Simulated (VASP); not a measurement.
# How much does the functional matter? G0W0, assorted systems

VASP 6.6.1; each system has one starting cell and one k mesh. ENCUT: 300 to 600 eV. GW scheme: G0W0; Iterations: 1; Empty bands, in units of the plane waves under the response cutoff: 1.

LDA runs on LDA potentials, the others on PBE ones.

Quasiparticle gap on the mesh (eV):

| Functional | PbF₂ (Fm-3m) | Si (Fd-3m) | Li₂S (Fm-3m) | SrCl₂ (Fm-3m) |
|---|---|---|---|---|
| LDA | 6.45 | 1.16 | 5.74 | 7.21 |
| PBE | 6.43 | 1.23 | 5.83 | 7.37 |
| PBEsol | 6.47 | 1.18 | 5.77 | 7.33 |
| HSE06 | 7.27 | 1.49 | 6.34 | 7.97 |
| PBE0 | 7.58 | 1.69 | 6.67 | 8.31 |
| r2SCAN | 6.73 | 1.35 | 6.15 | 7.71 |

HSE06 above PBE for every system; PBE0 above PBE for every system; r2SCAN above PBE for every system.

Gap of the starting point on the mesh (eV):

| Functional | PbF₂ (Fm-3m) | Si (Fd-3m) | Li₂S (Fm-3m) | SrCl₂ (Fm-3m) |
|---|---|---|---|---|
| LDA | 4.46 | 0.59 | 3.89 | 4.88 |
| PBE | 4.68 | 0.71 | 4.12 | 5.33 |
| PBEsol | 4.57 | 0.58 | 3.95 | 5.13 |
| HSE06 | 6.03 | 1.35 | 5.17 | 6.67 |
| PBE0 | 6.78 | 2.07 | 5.91 | 7.43 |
| r2SCAN | 5.13 | 0.91 | 4.65 | 5.97 |

LDA below PBE for every system; PBEsol below PBE for every system; HSE06 above PBE for every system; PBE0 above PBE for every system; r2SCAN above PBE for every system.

Limits: The gaps are those between levels on the mesh, so band edges that lie off it aren't seen; spin-orbit coupling is left out, which matters most with heavy elements; with meshes this small the screening of crystals with small gaps comes out far too strong, so their corrections aren't converged.

## Input for Si under PBEsol

INCAR.step1:
```
SYSTEM = Si
PREC = Accurate ; ENCUT = 300
ISMEAR = 0 ; SIGMA = 0.05
LASPH = .TRUE. ; LREAL = .FALSE.
GGA = PS ; ALGO = Normal
EDIFF = 1E-8 ; NELM = 150
LWAVE = .TRUE. ; LCHARG = .FALSE.
KPAR = 4
```

INCAR.step2, as INCAR.step1 but for:
```
- ALGO = Normal
- NELM = 150
+ ALGO = Exact
+ NELM = 1
+ ISTART = 1
+ NBANDS = 188
+ LOPTICS = .TRUE.
```

INCAR.step3:
```
SYSTEM = Si
PREC = Accurate ; ENCUT = 300
ISMEAR = 0 ; SIGMA = 0.05
LASPH = .TRUE. ; LREAL = .FALSE.
GGA = PS ; ALGO = EVGW0
NBANDS = 188 ; NBANDSGW = 8
ENCUTGW = 160 ; NOMEGA = 48
PRECFOCK = Fast ; ISTART = 1
LWAVE = .FALSE. ; LCHARG = .FALSE.
NELMGW = 1 ; KPAR = 4
```

KPOINTS:
```
k-points
0
Gamma
  4 4 4
```

POSCAR:
```
Si
1.0
    0.0000000000      2.7218511865      2.7218511865
    2.7218511865      0.0000000000      2.7218511865
    2.7218511865      2.7218511865      0.0000000000
Si
2
Direct
    0.5000000000      0.5000000000      0.5000000000
    0.7500000000      0.7500000000      0.7500000000
```

Commands (each step's output is kept before the next begins):
```
cat potpaw_PBE.64/Si_GW/POTCAR > POTCAR
cp INCAR.step1 INCAR
mpirun -np 4 vasp_std > vasp.out
cp INCAR.step2 INCAR
mpirun -np 4 vasp_std > vasp.out
cp INCAR.step3 INCAR
mpirun -np 4 vasp_std > vasp.out
```

Timing: 24 timed runs behind this (inputs of 2 to 3 atoms) took 11 s to 5.3 min of wall time each (median 34 s), on 4 MPI ranks of various AMD EPYC and Intel Xeon processors. The hosts were shared, so the times are rough.

Refining the calculation:

The output of some of the VASP runs behind these results holds a warning:

```
Automatic setting of frequency mesh for GW failed. Frequency mesh
properly not suitable for determining QP energies. Consider
increasing number of kpoints.
```

The frequency grid is too coarse. The warning speaks of k-points, but it appears when OMEGAMAX/NOMEGA is more than about half the Kohn–Sham gap, and a denser frequency grid ends it on the same k mesh.

Each run in the table below was done again with the change shown and all else as before, and then once more to test whether that is enough. The warning no longer appears. No other runs are compared here.

| run | change | quantity | first run | second run | third run |
| --- | --- | --- | --- | --- | --- |
| Si, PBEsol, 4×4×4 mesh | NOMEGA 48 → 112, OMEGAMAX default → 30, then NOMEGA 208 | quasiparticle gap (eV) | 1.18 | 1.18 | 1.17 |
| Si, LDA, 4×4×4 mesh | NOMEGA 48 → 112, OMEGAMAX default → 30, then NOMEGA 208 | quasiparticle gap (eV) | 1.16 | 1.16 | 1.15 |

The first change moves the values by less than 0.01 eV, and the next by up to 0.01 eV, which is a guide to the uncertainty that this setting still leaves. The k mesh, the bands and the response cutoff are unchanged, so this says nothing about their convergence.

All runs used VASP 6.6.1, the later ones in a build with local bug fixes that don't change this comparison. The second runs took 51 s to 57 s each on one core of an Intel Xeon, on a shared host.
